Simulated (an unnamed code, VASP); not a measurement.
## KEu3: VASP beside the unnamed code

```
CELL_PARAMETERS angstrom
5.80550 0.00000 0.00000
0.00000 5.80550 0.00000
0.00000 0.00000 5.80550
ATOMIC_POSITIONS crystal
Eu 0.50000 0.50000 0.00000
Eu 0.50000 0.00000 0.50000
Eu 0.00000 0.50000 0.50000
K 0.00000 0.00000 0.00000
```

Alike in both runs: task single point; functional PBE; k mesh 5 × 5 × 5; occupations fermi-dirac, width 0.05 eV; collinear spin.

|  | VASP | unnamed code |
| --- | --- | --- |
| version | VASP 6.6.1 | unnamed code |
| potentials or method | VASP PAW PBE potentials, release 64 (Eu, K_sv) | unnamed-code PAW |
| plane-wave cutoff (eV) | 520 | 420 |
| valence electrons in the cell | 60 | 60 |

```csv
,VASP,unnamed code,unnamed code less VASP
gap on the k mesh at the Fermi level (eV),none,none,-
pressure (GPa),-0.1,0.1,+0.14
net moment per atom (μB),5.61,5.64,+0.022
size of the moment on the site where the two differ most (μB),6.74,7.19,+0.449
```

Site moments also hang on the region over which each program counts them. A gap of «none» marks a metal or a gap that the smearing closes.

Neither program's run includes spin-orbit coupling. Noted on VASP's run: too few bands were computed for a metal, which may touch its energy and stress.

How long it took:

|  | VASP | unnamed code |
| --- | --- | --- |
| wall time | not given | 14 s |
| run on | 1 core | 2 threads |
| processor | Intel Xeon 6975P-C (Granite Rapids) | Arm Neoverse V1 |
| launch command | `mpirun -np 1 vasp_std > vasp.out` | `dft run input.yaml --threads 2 --pin off --max-ram 5120MiB --backend cpu --events-out ev --progress --plain --runs-dir out` |

Each time is that of a single run on a host shared with other jobs, which can slow it. A time includes anything else that the run computed. The unnamed code was a development build. These times show the scale of the cost.

Refining the calculation:

There is a warning in the output of the VASP run above:

```
Your highest band is occupied at some k-points! Unless you are
performing a calculation for an insulator or semiconductor, without
unoccupied bands, you have included TOO FEW BANDS!! Please increase
the parameter NBANDS in file INCAR to ensure that the highest band
is unoccupied at all k-points. It is always recommended to include
a few unoccupied bands to accelerate the convergence of
molecular-dynamics runs (even for insulators or semiconductors),
since the presence of unoccupied bands improves wavefunction
prediction and helps to suppress 'band-crossings'.
```

With 42 bands the highest one wasn't always empty. A run without an empty band can't tell whether further states should be occupied, and if they should, its results are off.

The run was repeated with this line in the INCAR, all else as before:

```
NBANDS = 59
```

The warning no longer appears.

|  | first run | second run |
| --- | --- | --- |
| size of the cell's net moment (μB) | 22.46 | 22.56 |

With the change the net moment rises by 0.10 μB. As far as this setting goes, the second run's values are the better ones. The other settings and the input cell are as before, and weren't tested.

Both runs used VASP 6.6.1, the later one in a build with local bug fixes that don't change this comparison.
